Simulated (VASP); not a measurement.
# Co2Si8Pt (a cell with a defect) in VASP: relaxation of the atoms with PBE

Aim: the relaxation of the atoms of Co2Si8Pt (a cell with a defect) with PBE.

Everything below comes from runs of VASP 6.6.1. Logs are shortened: lines on timing, memory, paths and dates and some standing lists are left out, and cuts for length are marked.

## Step 1: The cell of the first run

The cell holds a defect, 11 atoms: a = 5.581 Å, b = 5.581 Å, c = 5.581 Å, α = 90.00°, β = 90.00°, γ = 90.00°.

## Step 2: Relaxation of the atoms, PBE

INCAR reads:

```
SYSTEM = Co2Si8Pt
ALGO = Normal ; EDIFF = 1E-7
EDIFFG = -0.02 ; ENCUT = 520
GGA = PE ; GGA_COMPAT = .False.
IBRION = 2 ; ISIF = 2
ISMEAR = -1 ; LASPH = .True.
LCHARG = .False. ; LREAL = .False.
LWAVE = .False. ; NELM = 120
NELMIN = 4 ; NSW = 90
PREC = Accurate ; SIGMA = 1.0
```

KPOINTS reads:

```
k-points
0
Gamma
  3 3 3
  0 0 0
```

POSCAR reads:

```
Co2Si8Pt
1.0
    5.5811669200      0.0000000000      0.0000000000
    0.0000000000      5.5811669200      0.0000000000
    0.0000000000      0.0000000000      5.5811669200
Pt Co Si
1 2 8
Direct
   -0.5000000000     -0.5000000000      0.0000000000
   -0.0099530800      0.4901140800      0.4999287400
    0.4891719300     -0.0113622600      0.4999323300
    0.2604775200      0.2607096400      0.7508983400
    0.2500000000      0.7500000000      0.2500000000
    0.7500000000      0.2500000000      0.2500000000
    0.7500000000      0.7500000000      0.7500000000
    0.2603036300      0.2605385500      0.2492405800
    0.2500000000      0.7500000000      0.7500000000
    0.7500000000      0.2500000000      0.7500000000
    0.7500000000      0.7500000000      0.2500000000
```

Potentials or basis: VASP PAW PBE potentials, release 64 (Pt, Co, Si).

On the command line:

```console
cat potpaw_PBE.64/Pt/POTCAR potpaw_PBE.64/Co/POTCAR potpaw_PBE.64/Si/POTCAR > POTCAR
mpirun -np 1 vasp_std > vasp.out
```

OUTCAR:

```text
SYSTEM = Co2Si8Pt
   EDIFF = 1E-7
   EDIFFG = -0.02
   ENCUT = 520
   GGA = PE
   IBRION = 2
   ISIF = 2
   ISMEAR = -1
   LASPH = .True.
   LREAL = .False.
   NELM = 120
   NELMIN = 4
   NSW = 90
   PREC = Accurate

 ion  position               nearest neighbor table
   1  0.500  0.500  0.000-   4 2.35   8 2.35   6 2.42   7 2.42   5 2.42   9 2.42  10 2.42  11 2.42

   2  0.990  0.490  0.500-   6 2.35  10 2.35  11 2.42   7 2.42   8 2.42   4 2.42   5 2.48   9 2.48

   3  0.489  0.989  0.500-   5 2.35   9 2.35  11 2.42   7 2.42   8 2.43   4 2.43   6 2.49  10 2.49

   4  0.260  0.261  0.751-   1 2.35   2 2.42   3 2.43   9 2.73  10 2.73   8 2.78   8 2.80  10 2.85
                             9 2.85
   5  0.250  0.750  0.250-   3 2.35   1 2.42   2 2.48   8 2.73   9 2.79  11 2.79   9 2.79  11 2.79
                             8 2.85
   6  0.750  0.250  0.250-   2 2.35   1 2.42   3 2.49   8 2.73  10 2.79  11 2.79  10 2.79  11 2.79
                             8 2.85
   7  0.750  0.750  0.750-   1 2.42   3 2.42   2 2.42   9 2.79  10 2.79  11 2.79  11 2.79  10 2.79
                             9 2.79
   8  0.260  0.261  0.249-   1 2.35   2 2.42   3 2.43   5 2.73   6 2.73   4 2.78   4 2.80   6 2.85
                             5 2.85
   9  0.250  0.750  0.750-   3 2.35   1 2.42   2 2.48   4 2.73   5 2.79   7 2.79   5 2.79   7 2.79
                             4 2.85
  10  0.750  0.250  0.750-   2 2.35   1 2.42   3 2.49   4 2.73   6 2.79   7 2.79   6 2.79   7 2.79
                             4 2.85
  11  0.750  0.750  0.250-   3 2.42   1 2.42   2 2.42   5 2.79   6 2.79   7 2.79   7 2.79   6 2.79
                             5 2.79

  LATTYP: Found a simple cubic cell.
 ALAT       =     5.5811669200

  Lattice vectors:

 A1 = (   5.5811669200,   0.0000000000,   0.0000000000)
 A2 = (   0.0000000000,   5.5811669200,   0.0000000000)
 A3 = (   0.0000000000,   0.0000000000,   5.5811669200)

Analysis of symmetry for initial positions (statically):
=====================================================================
 Subroutine PRICEL returns:
 Original cell was already a primitive cell.

 Routine SETGRP: Setting up the symmetry group for a
 simple cubic supercell.

 Subroutine GETGRP returns: Found  1 space group operations
 (whereof  1 operations were pure point group operations)
 out of a pool of 48 trial point group operations.

The static configuration has the point symmetry C_1 .

Analysis of symmetry for dynamics (positions and initial velocities):
=====================================================================
 Subroutine PRICEL returns:
 Original cell was already a primitive cell.

 Routine SETGRP: Setting up the symmetry group for a
 simple cubic supercell.

 Subroutine GETGRP returns: Found  1 space group operations
 (whereof  1 operations were pure point group operations)
 out of a pool of 48 trial point group operations.

The dynamic configuration has the point symmetry C_1 .

 Subroutine INISYM returns: Found  1 space group operations
 (whereof  1 operations are pure point group operations),
 and found     1 'primitive' translations

----------------------------------------------------------------------------------------

                                     Primitive cell

  volume of cell :     173.8501

  direct lattice vectors                    reciprocal lattice vectors
     5.581166920  0.000000000  0.000000000     0.179174000  0.000000000  0.000000000
     0.000000000  5.581166920  0.000000000     0.000000000  0.179174000  0.000000000
     0.000000000  0.000000000  5.581166920     0.000000000  0.000000000  0.179174000

  length of vectors
     5.581166920  5.581166920  5.581166920     0.179174000  0.179174000  0.179174000

  position of ions in fractional coordinates (direct lattice)
     0.500000000  0.500000000  0.000000000
     0.990046920  0.490114080  0.499928740
     0.489171930  0.988637740  0.499932330
     0.260477520  0.260709640  0.750898340
     0.250000000  0.750000000  0.250000000
     0.750000000  0.250000000  0.250000000
     0.750000000  0.750000000  0.750000000
     0.260303630  0.260538550  0.249240580
     0.250000000  0.750000000  0.750000000
     0.750000000  0.250000000  0.750000000
     0.750000000  0.750000000  0.250000000

  ion indices of the primitive-cell ions
   primitive index   ion index
                 1           1
                 2           2
                 3           3
                 4           4
                 5           5
                 6           6
                 7           7
                 8           8
                 9           9
                10          10
                11          11

----------------------------------------------------------------------------------------

 KPOINTS: k-points

Automatic generation of k-mesh.
 Grid dimensions read from file:
 generate k-points for:    3    3    3

 Generating k-lattice:

  Cartesian coordinates                     Fractional coordinates (reciprocal lattice)
     0.059724667  0.000000000  0.000000000     0.333333333  0.000000000  0.000000000
     0.000000000  0.059724667  0.000000000     0.000000000  0.333333333  0.000000000
     0.000000000  0.000000000  0.059724667     0.000000000  0.000000000  0.333333333

  Length of vectors
     0.059724667  0.059724667  0.059724667

  Shift w.r.t. Gamma in fractional coordinates (k-lattice)
     0.000000000  0.000000000  0.000000000

 Subroutine IBZKPT returns following result:
 ===========================================

 Found     14 irreducible k-points:

 Following reciprocal coordinates:
            Coordinates               Weight
  0.000000  0.000000  0.000000      1.000000
  0.333333  0.000000  0.000000      2.000000
  0.000000  0.333333  0.000000      2.000000
  0.000000  0.000000  0.333333      2.000000
  0.333333  0.333333  0.000000      2.000000
  0.000000  0.333333  0.333333      2.000000
  0.333333  0.000000  0.333333      2.000000
 -0.333333  0.333333  0.000000      2.000000
 -0.333333  0.000000  0.333333      2.000000
  0.000000 -0.333333  0.333333      2.000000
  0.333333  0.333333  0.333333      2.000000
 -0.333333  0.333333  0.333333      2.000000
 -0.333333 -0.333333  0.333333      2.000000
  0.333333 -0.333333  0.333333      2.000000
   k-points           NKPTS =     14   k-points in BZ     NKDIM =     14   number of bands    NBANDS=     36
   number of dos      NEDOS =    301   number of ions     NIONS =     11
   total plane-waves  NPLWV =  74088
   dimension x,y,z NGX =    42 NGY =   42 NGZ =   42
   dimension x,y,z NGXF=    84 NGYF=   84 NGZF=   84
   ions per type =               1   2   8
   NGX,Y,Z   is equivalent  to a cutoff of  12.51, 12.51, 12.51 a.u.
   NGXF,Y,Z  is equivalent  to a cutoff of  25.02, 25.02, 25.02 a.u.
 SYSTEM =  Co2Si8Pt
   PREC   = accura    normal or accurate (medium, high low for compatibility)
   ISTART =      0    job   : 0-new  1-cont  2-samecut
   ICHARG =      2    charge: 1-file 2-atom 10-const
   ISPIN  =      1    spin polarized calculation?
   LNONCOLLINEAR =      F non collinear calculations
   LSORBIT =      F    spin-orbit coupling
   LASPH  =      T    aspherical Exc in radial PAW
   ENCUT  =  520.0 eV  38.22 Ry    6.18 a.u.  10.38 10.38 10.38*2*pi/ulx,y,z
   NELM   =    120;   NELMIN=  4; NELMDL= -5     # of ELM steps
   EDIFF  = 0.1E-06   stopping-criterion for ELM
   LREAL  =      F    real-space projection
   EDIFFG = -.2E-01   stopping-criterion for IOM
   NSW    =     90    number of steps for IOM
   IBRION =      2    ionic relax: 0-MD 1-quasi-New 2-CG
   NFREE  =      1    steps in history (QN), initial steepest desc. (CG)
   ISIF   =      2    stress and relaxation
   ISYM   =      2    0-nonsym 1-usesym 2-fastsym
   POTIM  = 0.5000    time-step for ionic-motion
   TEBEG  =    0.0;   TEEND  =   0.0 temperature during run
   PSTRESS=    0.0 pullay stress
   NELECT =      60.0000    total number of electrons
   NUPDOWN=      -1.0000    fix difference up-down
   EMIN   =  10.00;   EMAX   =-10.00  energy-range for DOS
   EFERMI =   0.00;   METHOD = LEGACY
   ISMEAR =    -1;   SIGMA  =   1.00  broadening in eV -4-tet -1-fermi 0-gaus
   EFERMI_NEDOS =   21; number of points for ismear=-14 and -15
   IALGO  =     38    algorithm
   IMIX   =      4    mixing-type and parameters
     AMIX     =   0.40;   BMIX     =  1.00
     AMIX_MAG =   1.60;   BMIX_MAG =  1.00
  volume/ion in A,a.u.               =      15.80       106.65
  Fermi-wavevector in a.u.,A,eV,Ry     =   1.148331  2.170030 17.941499  1.318663
  Thomas-Fermi vector in A             =   2.285006
   LORBIT       =      0    0 simple, 1 ext, 2 COOP (PROOUT), +10 PAW based schemes
   GGA     = PE    functional components
   LHFCALC =     F    Hartree Fock is set to
   AEXX    =    0.0000 exact exchange contribution
   IVDW    =     0    specifies the selected vdW correction
   LEPSILON=     F    determine dielectric tensor
   LRPA    =     F    only Hartree local field effects (RPA)
 conjugate gradient relaxation of ions
 non-spin polarized calculation
  energy-cutoff  :      520.00
  volume of cell :      173.85
 maximum number of plane-waves:      4698
 NGX is ok and might be reduce to    42
   NGX = 21   NGY = 21   NGZ = 21

--------------------------------------- Ionic step        1  -------------------------------------------

 number of electron      59.9999992 magnetization

 Free energy of the ion-electron system (eV)
  ---------------------------------------------------
  ext. energy  EPLUGINS =         0.00000000
  ---------------------------------------------------
  free energy    TOTEN  =       -72.82431528 eV

  energy without entropy =      -56.86948510  energy(sigma->0) =      -64.84690019

------------------------ aborting loop because EDIFF is reached ----------------------------------------

  FORCE on cell =-STRESS in cart. coord.  units (eV):
  Direction    XX          YY          ZZ          XY          YZ          ZX
  --------------------------------------------------------------------------------------
  -------------------------------------------------------------------------------------
  Total        6.7596398      6.7539805      5.8782598      0.9808239      0.0147302      0.0130278
  in kB       62.2958483     62.2436925     54.1731791      9.0391286      0.1357515      0.1200626
  external PRESSURE =      59.5709066 kB  Pullay stress =       0.0000000 kB
[... 116 lines left out ...]
  FREE ENERGIE OF THE ION-ELECTRON SYSTEM (eV)
  ---------------------------------------------------
  free  energy   TOTEN  =       -73.8907564949 eV

  energy  without entropy=      -57.8016992089  energy(sigma->0) =      -65.84622785

[... ionic steps 4 to 9 ...]

--------------------------------------- Ionic step       10  -------------------------------------------

 number of electron      59.9999988 magnetization

------------------------ aborting loop because EDIFF is reached ----------------------------------------
[... 85 lines left out ...]
--------------------------------------- Ionic step       12  -------------------------------------------

 number of electron      59.9999988 magnetization

 Free energy of the ion-electron system (eV)
  ---------------------------------------------------
  ext. energy  EPLUGINS =         0.00000000
  ---------------------------------------------------
  free energy    TOTEN  =       -74.03928021 eV

  energy without entropy =      -57.63576511  energy(sigma->0) =      -65.83752266

 E-fermi :   8.7393     XC(G=0): -10.9470

 val. band max:        8.7192261403   @ k =   0.3333  -0.3333   0.3333
 cond. band min:       8.9571650608   @ k =   0.3333  -0.3333   0.3333
 fundamental gap:      0.2379389205
 Fermi energy:         8.7393440937

 k-point     1 :       0.0000    0.0000    0.0000
  band No.  band energies     occupation
      1      -4.0768      1.99999
      2      -0.4446      1.99979
      3      -0.3630      1.99978
      4      -0.3431      1.99977
      5       1.1400      1.99900
      6       1.4571      1.99863
[... 573 lines left out ...]
  FREE ENERGIE OF THE ION-ELECTRON SYSTEM (eV)
  ---------------------------------------------------
  free  energy   TOTEN  =       -74.0392802134 eV

  energy  without entropy=      -57.6357651114  energy(sigma->0) =      -65.83752266

 reached required accuracy - stopping structural energy minimisation
```

Wall time 39 min (1 thread of Intel Xeon 8259CL, shared host); peak memory 0.32 GiB.

What came out:

```yaml
Free_energy: -74.0393 eV
Energy_gained_by_relaxing: 110.5 meV/atom
Ionic_steps: 12
Pressure_after_relaxing: -0.4 GPa
Largest_force_after_relaxing: 0.016 eV/Å
Band_gap_on_the_k_mesh: zero (bands 30 and 31 overlap by 0.60 eV)
```

Forces on the atoms (eV/Å):
```
Pt  -0.010 -0.012 -0.001
Co  -0.007 -0.008  0.000
Co  -0.007 -0.006  0.000
Si  -0.005 -0.006  0.003
Si   0.011  0.008  0.008
Si   0.007  0.011  0.008
Si   0.000  0.001 -0.013
Si  -0.005 -0.006 -0.003
Si   0.011  0.008 -0.007
Si   0.007  0.011 -0.008
Si   0.000  0.001  0.013
```

Stress tensor (GPa, compression positive):
```
-0.03 -0.16  0.00
-0.16 -0.03  0.00
 0.00  0.00 -1.02
```

The path:
```csv
step,energy change (eV),largest force (eV/Å),pressure (GPa)
1,0.0000,2.2686,5.96
2,-0.8906,0.8063,1.94
3,-1.0664,0.7286,0.90
4,-1.0898,0.5543,0.94
5,-1.1501,0.3560,0.44
6,-1.1869,0.3430,-0.15
7,-1.1879,0.3124,-0.09
8,-1.2112,0.0982,-0.31
9,-1.2130,0.0727,-0.36
10,-1.2139,0.0402,-0.37
11,-1.2144,0.0307,-0.36
12,-1.2150,0.0157,-0.36
```

Final structure:
```cif
data_structure
_symmetry_space_group_name_H-M 'P 1'
_symmetry_Int_Tables_number 1
_cell_length_a 5.5812
_cell_length_b 5.5812
_cell_length_c 5.5812
_cell_angle_alpha 90.000
_cell_angle_beta 90.000
_cell_angle_gamma 90.000
_cell_volume 173.85
loop_
_atom_site_label
_atom_site_type_symbol
_atom_site_fract_x
_atom_site_fract_y
_atom_site_fract_z
_atom_site_occupancy
Pt1 Pt 0.50275 0.50245 0.00001 1
Co1 Co 0.00081 0.49852 0.50000 1
Co2 Co 0.49825 0.00066 0.50000 1
Si1 Si 0.23056 0.23062 0.75106 1
Si2 Si 0.22789 0.77088 0.24887 1
Si3 Si 0.77089 0.22789 0.24920 1
Si4 Si 0.76975 0.76979 0.74705 1
Si5 Si 0.23056 0.23062 0.24893 1
Si6 Si 0.22788 0.77089 0.75113 1
Si7 Si 0.77090 0.22789 0.75080 1
Si8 Si 0.76975 0.76978 0.25294 1
```

Caveat: the k points lie up to 0.38 Å⁻¹ apart, too coarse for converged energies and pressures of a metal; the highest band isn't always empty, so the run may have too few bands; so wide a smearing shifts energies and pressures; spin-orbit coupling is left out, which moves the levels of the heavy elements.

The gap in the log of VASP goes by the Fermi energy; the results here count the filled bands.

A second look at the settings:

There is a warning in the output of the VASP run above:

```
Your highest band is occupied at some k-points! Unless you are
performing a calculation for an insulator or semiconductor, without
unoccupied bands, you have included TOO FEW BANDS!! Please increase
the parameter NBANDS in file INCAR to ensure that the highest band
is unoccupied at all k-points. It is always recommended to include
a few unoccupied bands to accelerate the convergence of
molecular-dynamics runs (even for insulators or semiconductors),
since the presence of unoccupied bands improves wavefunction
prediction and helps to suppress 'band-crossings'.
```

With 36 bands the highest one wasn't always empty. A run without an empty band can't tell whether further states should be occupied, and if they should, its results are off.

The run was repeated with this line in the INCAR, all else as before:

```
NBANDS = 51
```

The warning no longer appears.

|  | first run | second run |
| --- | --- | --- |
| energy per atom, σ → 0 (eV) | -5.9852 | -5.9201 |
| pressure (GPa) | -0.36 | 0.83 |

With the change the energy per atom rises by 0.0651 eV and the pressure rises by 1.19 GPa. As far as this setting goes, the second run's values are the better ones. The other settings and the input cell are as before, and weren't tested.

Both runs used VASP 6.6.1, the later one in a build with local bug fixes that don't change this comparison. The second took 21 min on one core of an Intel Xeon Platinum 8375C, on a shared host.
